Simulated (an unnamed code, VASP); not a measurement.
# W2N in two plane-wave programs, part 2 of 2

One calculation is typed for both programs; each brings its own data sets. How far apart do they land? The cell is taken from a series of runs on this material, whose earlier steps may have relaxed, scaled, displaced or heated it; both programs get it as it stands.

VASP 6.6.1 and the unnamed code.

So far: Starting point; VASP: zone-centre phonons, PBEsol.

### Step 3. The unnamed code: zone-centre phonons, PBEsol

Level of this step: the unnamed code beside VASP: Kohn-Sham DFT, plane waves, PBEsol (unnamed code).

The unnamed code runs on its default PAW (the set named soft_2) files.

The same cell, functional, mesh and smearing now go to the unnamed code, which takes its cutoff from its data sets.

input.yaml reads:

```yaml
crystal:
  lattice:
    - [2.7572366177, 0.0, 0.0]
    - [-1.3786183089, 2.3878369552, 0.0]
    - [0.0, 0.0, 28.6]
  atoms:
    - { symbol: "N", position: [0.0, 0.0, 0.3496503497] }
    - { symbol: W, position: [0.3333333333, 0.6666666667, 0.3999103818] }
    - { symbol: W, position: [0.6666666667, 0.3333333333, 0.2993903176] }
  periodic: [true, true, false]
kpoints:
  mp_grid: { grid: [18, 18, 1] }
hamiltonian:
  xc: pbesol
scf:
  occupations: { method: methfessel_paxton, width: 0.15 }
output:
  eigenvalues: true
phonons:
  method: dfpt
```

Started as:

```sh
$ dft run input.yaml --threads 8 --pin off --max-ram 14336MiB --backend cpu --events-out ev --progress --plain --runs-dir out
```

Numbers of over 12 decimals in the logs are rounded to 6 here.

What it wrote:

```text
Warning: crystal.symmetry: narrowed to the stabiliser of the run's FFT grids — unitary ops 12 → 6. A phonons.method: dfpt run fills in the rows of the dynamical matrix that it does not solve by its symmetry operations, which is exact only for operations that map its FFT grids onto themselves: filled in by any other, the frequencies could depend on the order in which like atoms are typed, or, by more than the grids' own error, on where the crystal sits among the grids' points. Excluded: 6 operations. The run can therefore solve more perturbations, solve them on more k-points, or both, and cost more. [rest of the remark cut]
Engine: dft, aarch64-unknown-linux-gnu
Pseudopotentials: kind: paw
Pseudopotential: N, paw, valence charge 5, recommended cutoff 420 eV (normal), N.paw
Pseudopotential: W, paw, valence charge 14, recommended cutoff 420 eV (normal), W.paw
Functional definition: PBEsol
  exchange = pbesol_x
  correlation = pbesol_c
Crystal: 3 atoms, lattice volume = 188.298 Å³
Basis set: ecut = 420 eV, 3677 PW (Γ), exchange–correlation on 40×40×384 points (8 copies of the dense FFT grid, shifted against one another)
Bands: 21, of which v1, the nominal top of the filled ones, is band 17 counted from 1 (16 counted from 0)
Symmetry: 12 space group operations
k-points: 91 of 324 (irreducible under 2 space group operations, time reversal used)
Non-local potential: N, projectors of the file, l = 0: 2, l = 1: 2, l = 2: 1
Non-local potential: W, projectors of the file, l = 0: 3, l = 1: 2, l = 2: 2, l = 3: 1
PAW form: soft (Blöchl's): semilocal exchange-correlation on the pseudo side does not see the compensation charge
PAW frozen core: N, regenerated for the run's functional, and the local potential with it (the file was generated under x = pbe(κ = 0.804, μ = 0.219515), c = pbe(β = 0.066725))
PAW frozen core: W, regenerated for the run's functional, and the local potential with it (the file was generated under x = pbe(κ = 0.804, μ = 0.219515), c = pbe(β = 0.066725))
PAW one-centre angular grid: N, 110 points (default); XC on 64 Gauss nodes
PAW one-centre angular grid: W, 590 points (default); XC on 64 Gauss nodes
Initial density: superposition of atomic densities (neutral atoms: chi_scale 0, normalization atom), corrected by the library's trained network
Initial wavefunctions: pseudopotential atomic-orbital guess
Functional: x = pbesol(κ = 0.804, μ = 0.123457), c = pbesol(β = 0.046)
SCF iter   1: F=—  HF=-20888.948440 eV  |F-HF|=—  |Δ(HF+E_count)|=         —  Δρ=1.11e-2  dr2=3.46e-1  ethr=1.77e-3  ⟨swp⟩=11.9  Hψ=15888  notcnv=0
preconditioner: auto → LDOS  [metal: Δε(μ)=0.021 eV  Ē_g=7.421 eV  σ=0.150 eV  W_gap=0.12  n_scr=18 (ndim 8)  ℏωp=11.2 eV  f_vac=0.737  D(μ)=1.98/eV (n_scr^D=12)  β→1.0]
SCF iter   2: F=—  HF=-20888.895378 eV  |F-HF|=—  |Δ(HF+E_count)|=   5.31e-2  S|Δr|=    0.00e0  Δρ=4.97e-3  dr2=3.32e-2  ethr=1.05e-3  ⟨swp⟩=3.0  Hψ=4493  notcnv=0  defer=18
SCF iter   3: F=—  HF=-20888.887839 eV  |F-HF|=—  |Δ(HF+E_count)|=   7.54e-3  S|Δr|=    0.00e0  Δρ=8.56e-4  dr2=1.35e-3  ethr=1.01e-4  ⟨swp⟩=3.6  Hψ=3826  notcnv=0  defer=18
SCF iter   4: F=—  HF=-20888.887763 eV  |F-HF|=—  |Δ(HF+E_count)|=   7.67e-5  S|Δr|=    0.00e0  Δρ=2.35e-4  dr2=3.87e-4  ethr=4.09e-6  ⟨swp⟩=3.8  Hψ=4595  notcnv=0  defer=18
SCF iter   5: F=—  HF=-20888.887711 eV  |F-HF|=—  |Δ(HF+E_count)|=   5.18e-5  S|Δr|=    0.00e0  Δρ=6.07e-5  dr2=1.80e-5  ethr=1.17e-6  ⟨swp⟩=3.8  Hψ=4015  notcnv=0  defer=18
SCF iter   6: F=—  HF=-20888.887711 eV  |F-HF|=—  |Δ(HF+E_count)|=   4.81e-7  S|Δr|=    0.00e0  Δρ=1.67e-5  dr2=1.65e-6  ethr=5.44e-8  ⟨swp⟩=4.5  Hψ=4830  notcnv=0  defer=18
SCF iter   7: F=—  HF=-20888.887850 eV  |F-HF|=—  |Δ(HF+E_count)|=   1.38e-4  S|Δr|=    0.00e0  Δρ=2.66e-6  dr2=1.59e-8  ethr=5.00e-9  ⟨swp⟩=3.8  Hψ=4207  notcnv=0  defer=18
SCF iter   8: F=—  HF=-20888.887850 eV  |F-HF|=—  |Δ(HF+E_count)|=   9.05e-8  S|Δr|=    0.00e0  Δρ=6.79e-7  dr2=7.68e-10  ethr=4.81e-11  ⟨swp⟩=4.6  Hψ=5257  notcnv=0  defer=18
SCF iter   9: F=—  HF=-20888.887850 eV  |F-HF|=—  |Δ(HF+E_count)|=   3.06e-9  S|Δr|=    0.00e0  Δρ=1.36e-7  dr2=3.84e-11  ethr=2.33e-12  ⟨swp⟩=4.2  Hψ=5091  notcnv=0  defer=18
SCF iter  10: F=-20888.887850 eV  HF=-20888.887850 eV  |F-HF|=5.46e-11  |Δ(HF+E_count)|=  1.02e-10  S|Δr|=    0.00e0  Δρ=4.44e-8  dr2=3.27e-12  ethr=1.00e-12  ⟨swp⟩=19.3  Hψ=17900  notcnv=0
SCF 1 converged in 10 iterations: F = -20888.887850 eV  dr2 = 3.27e-12
  greatest PAW one-centre occupation: 1.000 electrons in one spin orbital (limit 2), on the W atom at site 2 (counted from 0), in its partial waves of l = 0
DFPT response loops at Γ: preconditioner auto → none (partly filled bands, converged f_vac=0.734); β = 0.50; Broyden in place of MSR1
SCF converged after 10 iterations
Stability not checked: this state was not tested for a lower state beside it, because cold or Methfessel-Paxton smearing, or corrected tetrahedra, fill the levels in a way that the test cannot read (fill_not_monotonic; see scf.lower_state_search)
Free energy (F): -20888.887850 eV
Harris-Foulkes:  -20888.887850 eV  (|F-HF|=5.46e-11)
Internal energy: -20888.888480 eV  (E = F + TS)
E sigma→0 (E₀):  -20888.888007 eV
Entropy (-TS):   0.000631 eV (0.210 meV/atom)
Fermi energy:    -5.417777 eV
--- Per-component energies (eV) ---
  E_band       = -1037.382388
  E_kinetic    = 1032.234647
  E_local      = -84195.197088  (includes V_loc(G=0)·N_el)
  E_nonlocal   = 52.748061
  E_hartree    = 41448.717544
  E_xc         = -588.034493
  E_vxc        = -550.761903  (∫ρ·V_xc dr)
  E_paw        = -16994.918777  (= ΣΔE_a)
  E_vpaw       = -273.841347  (= ΣTr[D̂ρ^β])
  E_aug_tail   = -0.000021  (compensation charges beyond the density's cutoff)
  E_ewald      = 38355.089964
  E_core_change = 0.471683  (= ΣΔE_core)
  E_smearing   = 0.000631  (= −TS)
  E_closure    = 0.000000  (closes the sum)
  Σ components = -20888.887850   (vs F -20888.887850, Δ=0.00e0)
--- Band table (eV; the first three rows and the last of 91) ---
  k-point 0: bands = [... 13 lower, -6.8718, -6.7039, -6.5393, -6.4913, -6.4913, -4.7098, -4.7098, -3.7274]
  k-point 1: bands = [... 13 lower, -7.1061, -6.7768, -6.7267, -6.3671, -6.1504, -4.8690, -4.7487, -3.6400]
  k-point 2: bands = [... 13 lower, -7.7121, -6.9336, -6.5987, -5.9993, -5.9355, -5.1090, -4.7603, -3.4818]
  k-point 90: bands = [... 13 lower, -7.4532, -7.2231, -6.7655, -5.2450, -4.1333, -3.6808, -2.1887, -1.9919]
--- Phonons (Γ-DFPT): 6 representative perturbations + reference, on 91 of 324 k-points (Σ response iterations 35) ---
  ASR residual: 8.049e-5 → 0.000e0 eV/Å²; symmetrization residual: 1.640e-5 eV/Å²
  The last average, over the group as it would stand without the narrowing to the FFT grids, took up to 6.283e-7 eV/Å² of the zone centre's force constants
  ASR residual per site (eV/Å²): 4.05e-5 8.04e-5 8.05e-5
  Γ frequencies (cm⁻¹): 0.00 0.00 0.00 93.98 93.98 146.82 332.16 332.16 609.24
  non-analytic LO–TO correction: not included (Born effective charges unavailable; polar crystals: no LO–TO splitting at Γ)
```

Elapsed: 42 s, on 8 threads of Arm Neoverse V2, shared host.

### Step 4. Differences

Known differences besides the potentials themselves: the unnamed code cuts the interaction across the vacuum, VASP repeats the sheet with a dipole correction (LDIPOL); the data sets hold 33 valence electrons in the unnamed code (on its default PAW (the set named soft_2) files) and 17 in VASP; the cutoff is 420 eV in the unnamed code and 600 eV in VASP; the unnamed code makes its cores anew for this functional, VASP keeps those of its PBE data sets. Total energies have different zeros and are not compared.

Both answers:

```csv
quantity,unnamed code,VASP,difference
frequency 1 of the sorted lists (cm⁻¹),0.0,-39.9,+39.9
```

That frequency is where the two lists differ most. Here are all the zone-centre modes by rising frequency (cm⁻¹; imaginary ones negative). Three are rigid translations and should lie at zero:

```csv
program,modes
unnamed code,"0.0, 0.0, 0.0, 94.0, 94.0, 146.8, 332.2, 332.2, 609.2"
VASP,"-39.9, -0.1, -0.1, 96.4, 96.4, 150.0, 348.5, 348.5, 577.6"
```

Not compared: the zone-centre modes one by one (VASP has an acoustic mode far from zero). Where the cell holds vacuum, a pressure given here is an average over it and none of the material.

### Step 5. Other set-ups

Further runs change the set-up of one program: the unnamed code's method, potentials or start, or VASP's data sets, cutoff or form of LDA. The table gives that difference for each run.

```csv
run,frequency 1 of the sorted lists (cm⁻¹)
as above,40
VASP with the data sets N and W_sv,488
```

### Step 6. Summary of results

```
difference in frequency 1 of the sorted lists (zone-centre phonons, PBEsol) : 40 cm⁻¹
```

The difference in frequency 1 of the sorted lists is 40 cm⁻¹ (zone-centre phonons, PBEsol). The data sets hold unlike numbers of valence electrons (33 in the unnamed code and 17 in VASP), so part of the differences may come from the potentials. Zone-centre phonons, PBEsol, VASP with the data sets N and W_sv: the difference in frequency 1 of the sorted lists goes from 40 to 488 cm⁻¹. Such differences can come from data sets, numerical settings and the points named under the comparisons, not from the functional's error against experiment.

### A fault in the set-up: the dipole correction in a response run

The main run discussed here is from an earlier part, so its input isn't shown above.

The input of VASP's phonon run of W2N at PBEsol with N + W combines linear response (IBRION = 8) with the dipole correction (LDIPOL). VASP doesn't warn of that, but in this version the combination can spoil the modes that move atoms along the normal. The modes show it: a free slab can be moved in any direction at no cost, so three of them must be zero, yet only two lie within 10 cm⁻¹ of zero.

The rerun leaves the dipole correction out. Changes to INCAR:

```diff
-LDIPOL = .TRUE.
-IDIPOL = 3
-DIPOL = 0.5 0.5 0.35
-LVHAR = .TRUE.
-KPAR = 2
+KPAR = 4
```

KPAR shares the k points among the ranks. The runs of the test:

| run | LDIPOL |
| --- | --- |
| first run | on |
| rerun | off |
| finite displacements | on |

The modes in cm⁻¹, with imaginary ones negative and each column sorted, so that a row need not be the same vibration throughout:

| no. | first run | rerun | finite displacements | unnamed code, unchanged |
| --- | --- | --- | --- | --- |
| 1 | -39.9 | -0.1 | 0.0 | 0.0 |
| 2 | -0.1 | -0.1 | 0.0 | 0.0 |
| 3 | -0.1 | 0.0 | 0.0 | 0.0 |
| 4 | 96.4 | 96.4 | 96.3 | 94.0 |
| 5 | 96.4 | 96.4 | 96.3 | 94.0 |
| 6 | 150.0 | 150.0 | 150.0 | 146.8 |
| 7 | 348.5 | 348.5 | 348.3 | 332.2 |
| 8 | 348.5 | 348.5 | 348.3 | 332.2 |
| 9 | 577.6 | 628.1 | 628.6 | 609.2 |

Finite displacements (IBRION = 6) are an independent check, and do work with the dipole correction. Row by row, the rerun and that check differ by at most 0.5 cm⁻¹. The first run was on 2 MPI ranks of Intel Xeon 6975P-C (Granite Rapids), shared host. The new runs used another build of VASP 6.6.1, on 4 MPI ranks of AMD EPYC (Zen 4) in a virtual machine, shared host.

The same test was made on these other runs of the study (modes are numbered from the lowest):

| run | quantity | first | rerun |
| --- | --- | --- | --- |
| PBEsol phonon run, N + W_sv | mode 1 (cm⁻¹) | -488.1 | -0.2 |
|  | mode 9 (cm⁻¹) | 542.6 | 615.9 |

The run with the data sets N and W_sv had the dipole correction on too, so the difference in frequency given for it above doesn't measure what the data sets change. Row by row, its rerun and the unnamed code differ by at most 6.7 cm⁻¹.

Row by row, the first run and the rerun differ most at no. 1 (-39.9 against -0.1 cm⁻¹) and no. 9 (577.6 against 628.1 cm⁻¹). Row by row, the rerun and the unnamed code differ most at no. 7 (348.5 against 332.2 cm⁻¹), no. 8 (348.5 against 332.2 cm⁻¹) and no. 9 (628.1 against 609.2 cm⁻¹). These values supersede the first ones. Other numbers and conclusions that rest on the first run may be off too.

[Lines on the potential files, build, host, timing and source positions are cut from VASP's logs without a mark.]

[Logs are printed without paths, hosts, clocks, repeated set-up lines and the standing remarks that a program may print on its own settings, such as how far it seeks lower states.]

[Hosts, paths, dates, database ids (printed as entryN), source tags and the programs' standing remarks are cut or masked in the printed files.]

[VASP runs that did not converge can be left out without a line of their own.]
